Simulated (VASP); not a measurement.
**How U changes CoSi**

Wanted: how far the results for CoSi hang on the Hubbard correction. The start is a cell from a database of measured crystal structures.

Method: PBEsol, spin-polarised from a ferromagnetic start; plane waves and PAW (Co, Si), in the first sound run; inputs show where later runs differ, in VASP 6.6.1.

Most raw output is cut from this account.

The database entry behind the starting cell differs from later determinations by our own check (0.1 to 0.3 % short, probably kX units), so it need not match the best structure at ambient conditions.

## (1) Starting point

It takes space group P2_13 (No. 198, cubic). Conventional cell: a = 4.438 Å, b = 4.438 Å, c = 4.438 Å, α = 90.00°, β = 90.00°, γ = 90.00°. Co has 7 Si at 2.28 to 2.47 Å nearest. Nearest to Si lie 7 Co at 2.28 to 2.47 Å. Farther neighbours are not listed.

## (2) Series over U, start order fm, U 0

U penalises partly filled orbitals; repeating the run over U shows how far moments and gap depend on it.

INCAR reads:

```
SYSTEM = CoSi
PREC = Normal
ENCUT = 350
EDIFF = 1E-06
NELM = 150
ISMEAR = 0
SIGMA = 0.05
LREAL = .FALSE.
ALGO = Normal
GGA = PS
NBANDS = 40
ISPIN = 2
MAGMOM = 2 2 2 2 0 0 0 0
LASPH = .TRUE.
LMAXMIX = 4
LORBIT = 11
LWAVE = .FALSE.
LCHARG = .FALSE.
AMIX = 0.2
BMIX = 1E-04
AMIX_MAG = 0.8
BMIX_MAG = 1E-04
NEDOS = 1200
```

POSCAR reads:

```
CoSi
1.0
    4.4380000000      0.0000000000      0.0000000000
    0.0000000000      4.4380000000      0.0000000000
    0.0000000000      0.0000000000      4.4380000000
Co Si
4 4
Direct
    0.8600000000      0.6400000000      0.3600000000
    0.6400000000      0.3600000000      0.8600000000
    0.3600000000      0.8600000000      0.6400000000
    0.1400000000      0.1400000000      0.1400000000
    0.1570000000      0.3430000000      0.6570000000
    0.3430000000      0.6570000000      0.1570000000
    0.6570000000      0.1570000000      0.3430000000
    0.8430000000      0.8430000000      0.8430000000
```

KPOINTS reads:

```
Automatic mesh
0
Gamma
4 4 4
0 0 0
```

The projector-augmented-wave data sets are Co and Si (PBE family, release 64).

Command:

```sh
$ mpirun -np 1 vasp_std
```

It took 26 s on 1 MPI rank of AMD EPYC 9R14 (Zen 4), shared host; peak memory 0.12 GiB.

The k-mesh is coarse for a metal. The PAW data sets were made with PBE, which is usual practice but a small mismatch for other functionals.

Numbers from this step:

```
electronic steps        : 17
electrons               : 52
free energy (TOTEN)     : -59.7518 eV
energy at zero smearing : -59.7501 eV
Fermi energy            : 11.94 eV
metallic                : yes
```

The spin moment in the PAW sphere vanishes on all atoms.

Force by atom:

```csv
atom,x (eV/Å),y (eV/Å),z (eV/Å),size
Co1,-0.141,0.141,-0.141,0.244
Co2,0.141,-0.141,-0.141,0.244
Co3,-0.141,-0.141,0.141,0.244
Co4,0.141,0.141,0.141,0.244
Si5,0.037,-0.037,0.037,0.064
Si6,-0.037,0.037,0.037,0.064
Si7,0.037,0.037,-0.037,0.064
Si8,-0.037,-0.037,-0.037,0.064
```

Energy at zero smearing: -59.75007 eV.

## (3) Series over U, start order AFM, U 0

This step: PBEsol, spin-polarised from an antiferromagnetic start; plane waves and PAW (Co, Si) (VASP 6.6.1).

Changes to INCAR since step 2:

```diff
@@ -12,3 +12,3 @@
 ISPIN = 2
-MAGMOM = 2 2 2 2 0 0 0 0
+MAGMOM = 2 -2 2 -2 0 0 0 0
 LASPH = .TRUE.
```

POSCAR is that of step 2.

KPOINTS is that of step 2.

Command:

```sh
$ mpirun -np 1 vasp_std
```

Elapsed: 51 s, on 1 MPI rank; peak memory 0.15 GiB.

Numbers from this step:

```yaml
dos_at_the_fermi_level: 2.925 states/eV/cell
```

The density of states has structure finer than the step of the table below, so its rows give means over 0.5 eV, whole bins alone (the curve runs from -12.0 to 7.94 eV). Peaks (eV: height): total -2.77: 23.7, -2.45: 15.8, -1.24: 18.0, 5.53: 16.2; Co s -6.72: 1.27, -5.43: 0.856, 3.51: 1.27, 5.53: 1.07; Co p -2.77: 1.26, 5.53: 1.87, 6.25: 1.19, 6.49: 1.16; Co d -2.77: 16.6, -1.24: 16.2, -0.84: 12.3, -0.36: 11.8; Si s -11.48: 1.80, -11.08: 1.98, -9.95: 1.50, -8.26: 1.77.

Means over bins of 0.081 eV. The density of states by energy, zero at the Fermi level; means over each step; values in states/eV/cell:

```csv
energy (eV),total,Co s,Co p,Co d,Si s,Si p
-11.5,1.51,0.220,0.0990,0.0240,0.479,0.0518
-11.0,1.50,0.184,0.116,0.0315,0.478,0.0573
-10.5,0.858,0.0408,0.0963,0.0276,0.300,0.0279
-10.0,1.75,0.0693,0.186,0.0947,0.588,0.0776
-9.5,1.36,0.164,0.0981,0.0834,0.361,0.101
-9.0,1.39,0.157,0.0969,0.113,0.355,0.115
-8.5,2.19,0.116,0.186,0.257,0.629,0.154
-8.0,1.58,0.105,0.117,0.213,0.418,0.128
-7.5,0.313,0.0514,0.0220,0.0325,0.0662,0.0294
-7.0,2.57,0.223,0.157,0.487,0.512,0.269
-6.5,1.89,0.296,0.135,0.250,0.105,0.344
-6.0,2.10,0.187,0.135,0.481,0.0490,0.424
-5.5,3.24,0.364,0.215,0.834,0.130,0.565
-5.0,2.70,0.150,0.278,0.707,0.0568,0.556
-4.5,5.21,0.264,0.395,1.89,0.228,0.790
-4.0,3.45,0.0498,0.239,1.71,0.0693,0.489
-3.5,6.38,0.0972,0.393,3.62,0.0767,0.684
-3.0,10.9,0.136,0.559,7.28,0.0829,0.629
-2.5,12.0,0.0923,0.577,8.53,0.0488,0.643
-2.0,7.64,0.0268,0.252,5.95,0.0251,0.321
-1.5,10.5,0.0154,0.123,9.25,0.0213,0.171
-1.0,10.9,0.0168,0.161,9.77,0.0301,0.129
-0.5,7.03,0.0254,0.154,6.25,0.0254,0.135
0.0,3.33,0.0271,0.0884,2.84,0.0230,0.111
0.5,2.82,0.0285,0.116,2.12,0.0550,0.175
1.0,2.90,0.0523,0.137,1.97,0.0876,0.228
1.5,2.72,0.0386,0.110,1.70,0.218,0.220
2.0,3.23,0.0762,0.164,1.80,0.282,0.300
2.5,4.79,0.217,0.197,2.20,0.484,0.572
3.0,3.19,0.284,0.144,1.22,0.268,0.408
3.5,4.12,0.425,0.241,1.30,0.287,0.553
4.0,4.00,0.247,0.287,1.12,0.274,0.694
4.5,2.57,0.282,0.182,0.599,0.168,0.392
5.0,2.82,0.115,0.290,0.643,0.132,0.579
5.5,5.37,0.281,0.613,0.981,0.292,1.13
6.0,1.60,0.0987,0.201,0.274,0.0293,0.306
6.5,5.90,0.412,0.672,0.872,0.188,1.08
7.0,1.14,0.0268,0.115,0.189,0.0390,0.285
7.5,2.60,0.150,0.251,0.407,0.0955,0.549
```

Force by atom:

(Unchanged from step 2.)

Energy at zero smearing: -59.75007 eV.

## (4) Series over U, start order fm, U 4

This step: PBEsol, DFT+U (Co d 4 eV), spin-polarised from a ferromagnetic start; plane waves and PAW (Co, Si) (VASP 6.6.1).

Changes to INCAR since step 3:

```diff
@@ -12,3 +12,9 @@
 ISPIN = 2
-MAGMOM = 2 -2 2 -2 0 0 0 0
+MAGMOM = 2 2 2 2 0 0 0 0
+LDAU = .TRUE.
+LDAUTYPE = 2
+LDAUL = 2 -1
+LDAUU = 4 0
+LDAUJ = 0 0
+LDAUPRINT = 1
 LASPH = .TRUE.
```

POSCAR is that of step 3.

KPOINTS is that of step 3.

Command:

```sh
$ mpirun -np 1 vasp_std
```

The job ended after 32 s (1 MPI rank; peak memory 0.12 GiB).

The magnetic state follows from one typed start and may not be the lowest. A U on the itinerant d states of such a compound is hard to justify; it moves the bands at the Fermi level and favours large moments.

Spin moment in the PAW sphere by atom:

```csv
atom,spin moment in the PAW sphere (μB)
Co1,0.890
Co2,0.890
Co3,0.890
Co4,0.890
Si5,-0.020
Si6,-0.020
Si7,-0.020
Si8,-0.020
```

Energy at zero smearing: -45.59383 eV.

## (5) Series over U, start order AFM, U 4

This step: PBEsol, DFT+U (Co d 4 eV), spin-polarised from an antiferromagnetic start; plane waves and PAW (Co, Si) (VASP 6.6.1).

Changes to INCAR since step 4:

```diff
@@ -12,3 +12,3 @@
 ISPIN = 2
-MAGMOM = 2 2 2 2 0 0 0 0
+MAGMOM = 2 -2 2 -2 0 0 0 0
 LDAU = .TRUE.
```

POSCAR is that of step 4.

KPOINTS is that of step 4.

Command:

```sh
$ mpirun -np 1 vasp_std
```

Run time: 94 s. Hardware: 1 MPI rank; peak memory 0.16 GiB.

The gap is read on the k-mesh alone, so it is an upper bound where the band edges lie off the mesh. The gap is under twice the smearing width, so the edge states are partly filled and the run can't tell a small gap from a semimetal.

Energy at zero smearing: -45.56287 eV.

## (6) Series over U, start order fm, U 5

This step: PBEsol, DFT+U (Co d 5 eV), spin-polarised from a ferromagnetic start; plane waves and PAW (Co, Si) (VASP 6.6.1).

Changes to INCAR since step 5:

```diff
@@ -12,3 +12,3 @@
 ISPIN = 2
-MAGMOM = 2 -2 2 -2 0 0 0 0
+MAGMOM = 2 2 2 2 0 0 0 0
 LDAU = .TRUE.
@@ -16,3 +16,3 @@
 LDAUL = 2 -1
-LDAUU = 4 0
+LDAUU = 5 0
 LDAUJ = 0 0
```

POSCAR is that of step 5.

KPOINTS is that of step 5.

Command:

```sh
$ mpirun -np 1 vasp_std
```

The job ended after 37 s (1 MPI rank; peak memory 0.12 GiB).

Spin moment in the PAW sphere by atom:

```csv
atom,spin moment in the PAW sphere (μB)
Co1,1.13
Co2,1.13
Co3,1.13
Co4,1.13
Si5,-0.03
Si6,-0.03
Si7,-0.03
Si8,-0.03
```

Energy at zero smearing: -42.68251 eV.

The run ends at a pressure of -5.34 GPa, with forces up to 0.10 eV/Å.

## (7) Series over U, start order AFM, U 5

This step: PBEsol, DFT+U (Co d 5 eV), spin-polarised from an antiferromagnetic start; plane waves and PAW (Co, Si) (VASP 6.6.1).

Changes to INCAR since step 6:

```diff
@@ -12,3 +12,3 @@
 ISPIN = 2
-MAGMOM = 2 2 2 2 0 0 0 0
+MAGMOM = 2 -2 2 -2 0 0 0 0
 LDAU = .TRUE.
```

POSCAR is that of step 6.

KPOINTS is that of step 6.

Command:

```sh
$ mpirun -np 1 vasp_std
```

Run time: 2.2 min. Hardware: 1 MPI rank; peak memory 0.16 GiB.

A gap read on the k-mesh alone can miss the band edges.

Energy at zero smearing: -42.40541 eV.

## (8) Series over U, start order fm, U 6

This step: PBEsol, DFT+U (Co d 6 eV), spin-polarised from a ferromagnetic start; plane waves and PAW (Co, Si) (VASP 6.6.1).

Changes to INCAR since step 7:

```diff
@@ -12,8 +12,8 @@
 ISPIN = 2
-MAGMOM = 2 -2 2 -2 0 0 0 0
+MAGMOM = 2 2 2 2 0 0 0 0
 LDAU = .TRUE.
-LDAUTYPE = 2
+LDAUTYPE = 1
 LDAUL = 2 -1
-LDAUU = 5 0
-LDAUJ = 0 0
+LDAUU = 6 0
+LDAUJ = 0.5 0
 LDAUPRINT = 1
```

POSCAR is that of step 7.

KPOINTS is that of step 7.

Command:

```sh
$ mpirun -np 1 vasp_std
```

Elapsed: 42 s, on 1 MPI rank; peak memory 0.12 GiB.

Energy at zero smearing: -41.53765 eV.

The run ends at a pressure of -4.43 GPa, with forces up to 0.083 eV/Å.

## (9) Series over U, start order AFM, U 6

This step: PBEsol, DFT+U (Co d 6 eV), spin-polarised from an antiferromagnetic start; plane waves and PAW (Co, Si) (VASP 6.6.1).

Changes to INCAR since step 8:

```diff
@@ -12,3 +12,3 @@
 ISPIN = 2
-MAGMOM = 2 2 2 2 0 0 0 0
+MAGMOM = 2 -2 2 -2 0 0 0 0
 LDAU = .TRUE.
```

POSCAR is that of step 8.

KPOINTS is that of step 8.

Command:

```sh
$ mpirun -np 1 vasp_std
```

The job ended after 7.7 min (1 MPI rank; peak memory 0.16 GiB).

Spin moment in the PAW sphere by atom:

```csv
atom,spin moment in the PAW sphere (μB)
Co1,0.962
Co2,-0.962
Co3,0.962
Co4,-0.962
Si5,0.014
Si6,-0.014
Si7,0.014
Si8,-0.014
```

Energy at zero smearing: -41.08480 eV.

The run ends at a pressure of -6.92 GPa, with forces up to 0.18 eV/Å.

## (10) Series over U, start order fm, U 8

This step: PBEsol, DFT+U (Co d 8 eV), spin-polarised from a ferromagnetic start; plane waves and PAW (Co, Si) (VASP 6.6.1).

Changes to INCAR since step 9:

```diff
@@ -12,8 +12,8 @@
 ISPIN = 2
-MAGMOM = 2 -2 2 -2 0 0 0 0
+MAGMOM = 2 2 2 2 0 0 0 0
 LDAU = .TRUE.
-LDAUTYPE = 1
+LDAUTYPE = 2
 LDAUL = 2 -1
-LDAUU = 6 0
-LDAUJ = 0.5 0
+LDAUU = 8 0
+LDAUJ = 0 0
 LDAUPRINT = 1
```

POSCAR is that of step 9.

KPOINTS is that of step 9.

Command:

```sh
$ mpirun -np 1 vasp_std
```

The job ended after 55 s (1 MPI rank; peak memory 0.12 GiB).

Energy at zero smearing: -35.03607 eV.

The run ends at a pressure of -1.01 GPa, with forces up to 0.21 eV/Å.

## (11) Series over U, start order AFM, U 8

This step: PBEsol, DFT+U (Co d 8 eV), spin-polarised from an antiferromagnetic start; plane waves and PAW (Co, Si) (VASP 6.6.1).

Changes to INCAR since step 10:

```diff
@@ -12,3 +12,3 @@
 ISPIN = 2
-MAGMOM = 2 2 2 2 0 0 0 0
+MAGMOM = 2 -2 2 -2 0 0 0 0
 LDAU = .TRUE.
```

POSCAR is that of step 10.

KPOINTS is that of step 10.

Command:

```sh
$ mpirun -np 1 vasp_std
```

The job ended after 7 min (1 MPI rank; peak memory 0.16 GiB).

Spin moment in the PAW sphere by atom:

```csv
atom,spin moment in the PAW sphere (μB)
Co1,1.68
Co2,-1.68
Co3,1.68
Co4,-1.68
Si5,0.02
Si6,-0.02
Si7,0.02
Si8,-0.02
```

Energy at zero smearing: -34.50353 eV.

The run ends at a pressure of 11.93 GPa, with forces up to 0.37 eV/Å.

## (12) Summary

This step: DFT+U series, PBEsol; plane waves and PAW (VASP 6.6.1).

This step runs nothing: it gathers the runs above.

Energies at different U are not comparable. U series, by row:

```csv
U (eV),J (eV),LDAUTYPE,start,energy (eV/atom),mean moment (μB),gap on the mesh (eV),pressure (GPa)
0,0,-,fm,-7.469,0,0,-7.346
0,0,-,afm,-7.469,0,0,-7.365
4,0,2,fm,-5.699,0.89,0,-8.65
4,0,2,afm,-5.695,0.633,0.026,-12.9
5,0,2,fm,-5.335,1.13,0,-5.339
5,0,2,afm,-5.301,0.909,0.6058,-9.64
6,0.5,1,fm,-5.192,1.156,0,-4.426
6,0.5,1,afm,-5.136,0.962,0.4728,-6.925
8,0,2,fm,-4.38,1.308,0,-1.01
8,0,2,afm,-4.313,1.683,0,11.93
```

## (13) Outcome

| Item | Value |
| --- | --- |
| U = 0 eV, J = 0 eV, fm start | mean size of the moments 0.00 μB |
| U = 0 eV, J = 0 eV, afm start | mean size of the moments 0.00 μB |
| U = 4 eV, J = 0 eV, fm start | mean size of the moments 0.89 μB |
| U = 4 eV, J = 0 eV, afm start | mean size of the moments 0.63 μB |
| U = 5 eV, J = 0 eV, fm start | mean size of the moments 1.13 μB |
| U = 5 eV, J = 0 eV, afm start | mean size of the moments 0.91 μB |
| U = 6 eV, J = 0.5 eV, fm start | mean size of the moments 1.16 μB |
| U = 6 eV, J = 0.5 eV, afm start | mean size of the moments 0.96 μB |
| U = 8 eV, J = 0 eV, fm start | mean size of the moments 1.31 μB |
| U = 8 eV, J = 0 eV, afm start | mean size of the moments 1.68 μB |

What this shows: For the ferromagnetic start without J, from U = 0 to 8 eV the mean moment goes from 0.00 to 1.31 μB, the cell stays metallic, and the pressure goes from -7.3 to -1.0 GPa. A jump between neighbouring rows can also mean that the runs ended in different spin or orbital states. U acts inside the PAW spheres, so the same number means something else in a code with other projectors.

## A fault in the set-up: the electronic cycle stopped too early

The electronic cycle of the single point in step 9 ended like this:

```text
DAV: 128    -0.410847739925E+02   -0.35404E-04   -0.12667E-03  5704   0.279E-01    0.172E-01
DAV: 129    -0.410848002660E+02   -0.26274E-04   -0.12240E-04  4624   0.110E-01    0.171E-01
DAV: 130    -0.410848003630E+02   -0.96918E-07   -0.27031E-06  3480   0.168E-02
```

It met EDIFF = 1e-06 eV while the density's residual, rms(c) in the last column, was still 0.017. EDIFF only tests the change in energy from one step to the next, and that can pause while the density is still moving.

The rerun has a tighter EDIFF. Gentler mixing helps it to converge. Changes to INCAR:

```diff
-EDIFF = 1E-06
+EDIFF = 1E-09
-NELM = 150
+NELM = 500
-AMIX = 0.2
+AMIX = 0.1
-BMIX = 1E-04
+BMIX = 1
-AMIX_MAG = 0.8
+AMIX_MAG = 0.4
-BMIX_MAG = 1E-04
+BMIX_MAG = 1
+KPAR = 2
+AMIN = 0.01
```

KPAR shares the k points among the ranks. Started by `mpirun -np 2 vasp_std`, it ends with:

```text
DAV: 115    -0.410857045140E+02   -0.14106E-08   -0.45883E-09  2256   0.572E-04    0.261E-05
DAV: 116    -0.410857045127E+02    0.12915E-08   -0.19823E-09  2560   0.527E-04    0.338E-05
DAV: 117    -0.410857045131E+02   -0.34470E-09   -0.46980E-10  2208   0.218E-04
   1 F= -.41085705E+02 E0= -.41085705E+02  d E =-.139230E-10  mag=     0.0000
```

The runs of the test:

| run | EDIFF (eV) | last rms(c) | energy (eV) | gap (eV) | pressure (GPa) | largest atomic moment (μB) | wall time |
| --- | --- | --- | --- | --- | --- | --- | --- |
| first run | 1e-06 | 1.7e-02 | -41.0848 | 0.473 | -6.92 | 0.962 | 7.7 min |
| test | 1e-08 | 2.9e-05 | -41.0857 | 0.454 | -7.71 | 0.966 | 4.1 min |
| rerun | 1e-09 | 3.4e-06 | -41.0857 | 0.454 | -7.71 | 0.966 | 4.8 min |

The last step of the series changes these results by at most 0.001 eV, 0.01 GPa and 0.001 μB, which is about how well the rerun is converged in this setting. The first run was on 1 MPI rank of AMD EPYC 9R14 (Zen 4), shared host. The new runs used another build of VASP 6.6.1, on 2 MPI ranks of AMD EPYC (Zen 3) in a virtual machine, shared host.

The pressure goes from -6.92 to -7.71 GPa. The new values replace the first ones. The other numbers above are still those of the first settings.

[Lines on the potential files, build, host, timing and source positions are cut from VASP's logs without a mark.]

[Logs are printed without paths, hosts, clocks, repeated set-up lines and the standing remarks that a program may print on its own settings, such as how far it seeks lower states.]

[Hosts, paths, dates, database ids (printed as entryN), source tags and the programs' standing remarks are cut or masked in the printed files.]

[Runs that stopped without an error message from VASP are left out.]

[In band tables of VASP the shares of atoms and orbitals are scaled to a sum of 1 inside the atoms' spheres.]
